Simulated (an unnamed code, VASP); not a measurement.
# LiF (Griceite) in two plane-wave programs, part 2 of 2

One calculation is typed for both programs; each brings its own data sets and cutoff. How far apart do they land?

VASP 6.6.1 and the unnamed code.

So far: Starting point; VASP: G0W0 gap, PBE.

**3. The unnamed code: G0W0 gap, PBE**

Level of this step: the unnamed code beside VASP: G0W0 on Kohn-Sham DFT, plane waves, PBE, G0W0 (unnamed code).

The unnamed code runs on its default PAW (the set named soft_2) files.

The same cell, functional and mesh now go to the unnamed code, which takes its cutoff from its data sets.

Input file input.yaml:

```yaml
crystal:
  lattice:
    - [0.0, 2.014, 2.014]
    - [2.014, 0.0, 2.014]
    - [2.014, 2.014, 0.0]
  atoms:
    - { symbol: F, position: [0.5, 0.5, 0.5] }
    - { symbol: Li, position: [0.0, 0.0, 0.0] }
hamiltonian:
  xc: pbe
  pseudopotentials: { kind: paw }
kpoints:
  mp_grid: { grid: [4, 4, 4] }
scf:
  occupations: { method: fixed }
gw:
  n_empty_bands: 36
  ecut_chi: 100.0
  qp_bands: [v2, c2]
  qp_kpoints: band_edges
  screening: { model: contour_deformation }
```

Run with:

```sh
> dft run input.yaml --threads 4 --pin off --max-ram 9216MiB --backend cpu --events-out ev --progress --plain --runs-dir out
```

Numbers of over 12 decimals in the logs are rounded to 6 here.

Log:

```text
Engine: dft, aarch64-unknown-linux-gnu
Pseudopotentials: kind: paw
Pseudopotential: F, paw, valence charge 7, recommended cutoff 420 eV (normal), F.paw
Pseudopotential: Li, paw, valence charge 3, recommended cutoff 420 eV (normal), Li.paw
Functional definition: PBE
  parameter kappa = 0.804
  parameter beta = 0.066725
  exchange = pbe_x(kappa = kappa, mu = beta*pi^2/3)
  correlation = pbe_c(beta = beta)
Crystal: 2 atoms, lattice volume = 16.338 Å³
Basis set: ecut = 420 eV, 331 PW (Γ)
Bands: 9, of which v1, the nominal top of the filled ones, is band 5 counted from 1 (4 counted from 0)
Symmetry: 48 space group operations
Space group: Fm-3m (ITA 225), of the structure as read, at distance tolerance 2.5e-5 Å
k-points: 8 of 64
Non-local potential: F, projectors of the file, l = 0: 2, l = 1: 2, l = 2: 1
Non-local potential: Li, projectors of the file, l = 0: 3, l = 1: 2, l = 2: 1
PAW form: soft (Blöchl's): semilocal exchange-correlation on the pseudo side does not see the compensation charge
PAW one-centre angular grid: F, 110 points (default); XC on 64 Gauss nodes
PAW one-centre angular grid: Li, 110 points (default); XC on 64 Gauss nodes
Initial density: superposition of atomic densities (neutral atoms: chi_scale 0, normalization atom), corrected by the library's trained network
Initial wavefunctions: pseudopotential atomic-orbital guess
Functional: x = pbe(κ = 0.804, μ = 0.219515), c = pbe(β = 0.066725)
SCF iter   1: F=—  HF=-1016.165808 eV  |F-HF|=—  |Δ(HF+E_count)|=         —  Δρ=6.97e-4  dr2=3.26e-5  ethr=1.77e-3  ⟨swp⟩=3.6  Hψ=396  notcnv=0  defer=8
preconditioner: auto → none  [insulator: Δε(μ)=9.078 eV  Ē_g=22.708 eV  n_scr=0 (ndim 8)  ℏωp=26.0 eV  f_vac=0.000  ε∞_Penn≈2.3]
SCF iter   2: F=—  HF=-1016.165716 eV  |F-HF|=—  |Δ(HF+E_count)|=   9.21e-5  Δρ=9.17e-4  dr2=7.95e-5  ethr=3.26e-7  ⟨swp⟩=2.0  Hψ=184  notcnv=0  defer=14
SCF iter   3: F=—  HF=-1016.165710 eV  |F-HF|=—  |Δ(HF+E_count)|=   6.25e-6  Δρ=4.11e-4  dr2=1.47e-5  ethr=3.26e-7  ⟨swp⟩=2.1  Hψ=96  notcnv=0  defer=14
SCF iter   4: F=—  HF=-1016.165734 eV  |F-HF|=—  |Δ(HF+E_count)|=   2.46e-5  Δρ=2.46e-4  dr2=6.24e-6  ethr=1.47e-7  ⟨swp⟩=2.0  Hψ=122  notcnv=0  defer=14
SCF iter   5: F=—  HF=-1016.165733 eV  |F-HF|=—  |Δ(HF+E_count)|=   1.32e-6  Δρ=1.28e-4  dr2=1.73e-6  ethr=6.24e-8  ⟨swp⟩=1.0  Hψ=72  notcnv=0  defer=14
SCF iter   6: F=—  HF=-1016.165733 eV  |F-HF|=—  |Δ(HF+E_count)|=   4.62e-7  Δρ=4.70e-5  dr2=2.35e-7  ethr=1.73e-8  ⟨swp⟩=1.9  Hψ=90  notcnv=0  defer=14
SCF iter   7: F=-1016.165733 eV  HF=-1016.165733 eV  |F-HF|=1.06e-8  |Δ(HF+E_count)|=   6.99e-8  Δρ=1.06e-5  dr2=1.23e-8  ethr=1.00e-9  ⟨swp⟩=4.4  Hψ=263  notcnv=0
SCF 1 converged in 7 iterations: F = -1016.165733 eV  dr2 = 1.23e-8
  greatest PAW one-centre occupation: 1.000 electrons in one spin orbital (limit 2), on the Li atom at site 1 (counted from 0), in its partial waves of l = 0
NSCF: frozen V_eff on 8 k-points
G₀W₀ screening: q 1/8
G₀W₀ screening: q 2/8 (q-point 5)
G₀W₀ screening: q 3/8 (q-point 6)
G₀W₀ screening: q 4/8 (q-point 2)
G₀W₀ screening: q 5/8 (q-point 4)
G₀W₀ screening: q 6/8 (q-point 8)
G₀W₀ screening: q 7/8 (q-point 3)
G₀W₀ screening: q 8/8 (q-point 7)
G₀W₀ self-energy: k 1/6
G₀W₀ self-energy: k 2/6
G₀W₀ self-energy: k 3/6
G₀W₀ self-energy: k 4/6
G₀W₀ self-energy: k 5/6
G₀W₀ self-energy: k 6/6
NSCF: frozen V_eff on 1 k-points
SCF converged after 7 iterations
Free energy (F): -1016.165733 eV
Harris-Foulkes:  -1016.165733 eV  (|F-HF|=1.06e-8)
Internal energy: -1016.165733 eV  (E = F + TS)
E sigma→0 (E₀):  -1016.165733 eV
Fermi energy:    1.000748 eV
--- Per-component energies (eV) ---
  E_band       = -117.671367
  E_kinetic    = 230.635050
  E_local      = -640.998996  (includes V_loc(G=0)·N_el)
  E_nonlocal   = 40.378758
  E_hartree    = 224.597996
  E_xc         = -91.836114
  E_vxc        = -117.803566  (∫ρ·V_xc dr)
  E_paw        = -221.814959  (= ΣΔE_a)
  E_vpaw       = -79.077785  (= ΣTr[D̂ρ^β])
  E_aug_tail   = 0.002217  (compensation charges beyond the density's cutoff)
  E_ewald      = -557.129686
  E_smearing   = -0.000000  (= −TS)
  E_closure    = 0.000000  (closes the sum)
  Σ components = -1016.165733   (vs F -1016.165733, Δ=0.00e0)
--- Band table (eV; the first three rows and the last of 8) ---
  k-point 0: bands = ["-39.8908", "-18.9669", "1.0007", "1.0007", "1.0007", "10.0881", "24.9533", "24.9533", "24.9533"]
  k-point 1: bands = ["-39.8617", "-18.7589", "-0.3673", "0.8848", "0.8848", "11.3537", "18.9548", "21.5576", "21.5576"]
  k-point 2: bands = ["-39.8326", "-18.5351", "-1.5155", "0.7747", "0.7747", "11.7966", "17.7404", "19.9071", "19.9071"]
  k-point 7: bands = ["-39.8165", "-18.2977", "-1.0702", "-1.0702", "0.2059", "16.0665", "16.0665", "18.4460", "20.2547"]
--- G₀W₀: contour deformation, 5 samples at zero and on the imaginary axis and 3 off it, 64 q-points, 36 empty bands' worth ---
  eigenvalues of the whole cell's RPA ε∞ on this k-mesh (on a slab, of 1 + 4πα/V) = 2.0020, 2.0020, 2.0020; static W/v taken at q = 0 is 0.499498
  bands read: the sum over 41 bands ends inside a degenerate multiplet in 4 slots, whose members it reads at an even weight; the widest, k=0: bands 40 to 42 (counted from 1) at 2/3 each
  gw.qp_kpoints: band_edges: 6 of 8 stored k-points solved, in 1 pass; an edge of the gap read off the rows below is read off those points alone
    valence top: of the k-points left out ik 3 came nearest to being solved in a further pass, in band 4 (counted from 1, as in the quasiparticle table): it holds the edge there only if its correction is more favourable than any solved in that band by at least 0.507 eV; those differ by 0.390 eV
    conduction bottom: of the k-points left out ik 3 came nearest to being solved in a further pass, in band 6 (counted from 1, as in the quasiparticle table): it holds the edge there only if its correction is more favourable than any solved in that band by at least 2.330 eV; those differ by 0.908 eV
    ik  band        ε_KS         Σx   Σc(E_QP)       V_xc       Z   E_QP_lin       E_QP  E_QP is
     0     4      1.0007   -32.0604     5.3456   -24.2129  0.8200    -1.5495    -1.5011  root
     0     5      1.0007   -32.0604     5.3456   -24.2129  0.8200    -1.5495    -1.5011  root
     0     6     10.0881    -7.5297    -3.3908   -12.5128  0.8872    11.6919    11.6806  root
     0     7     24.9533    -3.0664    -4.5338    -9.9160  0.8530    27.2893    27.2691  root
     1     4      0.8848   -31.9382     5.3536   -24.0526  0.8197    -1.6972    -1.6472  root
     1     5      0.8848   -31.9382     5.3536   -24.0526  0.8197    -1.6972    -1.6472  root
     1     6     11.3537    -7.3879    -3.3928   -12.5430  0.8835    13.1306    13.1160  root
     1     7     18.9548    -5.1713    -3.8991   -11.0303  0.8664    20.9452    20.9146  root
     2     4      0.7747   -31.8436     5.3655   -23.9205  0.8194    -1.8344    -1.7829  root
     2     5      0.7747   -31.8436     5.3655   -23.9205  0.8194    -1.8344    -1.7829  root
     2     6     11.7966    -4.8294    -3.4948    -9.9594  0.8909    13.4440    13.4318  root
     2     7     17.7404    -9.1279    -3.9025   -15.4394  0.8507    20.2003    20.1493  root
     5     4     -0.3249   -29.8623     5.2698   -21.8232  0.8183    -3.1605    -3.0941  root
     5     5      0.7587   -31.7849     5.3575   -23.8654  0.8195    -1.8550    -1.8033  root
     5     6     13.1015    -7.0379    -3.4677   -12.4441  0.8794    15.0594    15.0401  root
     5     7     16.8036    -6.1058    -3.6650   -11.8353  0.8713    18.8954    18.8681  root
     6     4      0.0051   -30.6390     5.3415   -22.5859  0.8180    -2.7687    -2.7066  root
     6     5      0.0051   -30.6390     5.3415   -22.5859  0.8180    -2.7687    -2.7066  root
     6     6     15.8213    -9.3862    -3.5964   -15.4836  0.8585    18.3646    18.3222  root
     6     7     17.4985    -2.5955    -3.6137    -7.5586  0.8861    18.8583    18.8478  root
     7     4     -1.0702   -28.7682     5.2454   -20.6311  0.8166    -4.0395    -3.9620  root
     7     5      0.2059   -31.0775     5.3564   -23.0326  0.8185    -2.5425    -2.4826  root
     7     6     16.0665    -7.4956    -3.5831   -13.2973  0.8673    18.3162    18.2850  root
     7     7     16.0665    -7.4956    -3.5831   -13.2973  0.8673    18.3162    18.2850  root
```

The job ended after 1.1 s (4 threads of Arm Neoverse N1, shared host; peak memory 0.24 GiB; 2.9 s of CPU time).

**4. Side by side**

Known differences besides the potentials themselves: the two programs' PAW sets differ in cores and partial waves; the data sets hold 10 valence electrons in the unnamed code (default PAW (the set named soft_2) files) and 8 in VASP; the cutoff is 420 eV in the unnamed code and 520 eV in VASP; VASP leaves aspherical gradient terms in its spheres out (LASPH is not set), the unnamed code keeps them; the unnamed code integrates over frequency by contour deformation, VASP on a grid of NOMEGA points. Total energies have different zeros and are not compared.

Compared:

| quantity | unnamed code | VASP | difference |
| --- | --- | --- | --- |
| G0W0 gap on the mesh (eV) | 13.24 | 13.28 | -0.04 |
| PBE gap under it (eV) | 9.09 | 9.05 | +0.04 |

**5. Summary of results**

| Property | Result |
| --- | --- |
| difference in G0W0 gap on the mesh (G0W0 gap, PBE) | -0.035 eV |

In words: The difference in G0W0 gap on the mesh is -0.035 eV (G0W0 gap, PBE), within the 0.15 eV picked in this series as the mark of a large difference. Such differences can come from data sets, numerical settings and the points named under the comparisons, not from the functional's error against experiment.

[Lines on the potential files, build, host, timing and source positions are cut from VASP's logs without a mark.]

[Logs are printed without paths, hosts, clocks, repeated set-up lines and the standing remarks that a program may print on its own settings, such as how far it seeks lower states.]

[Hosts, paths, dates, database ids (printed as entryN), source tags and the programs' standing remarks are cut or masked in the printed files.]
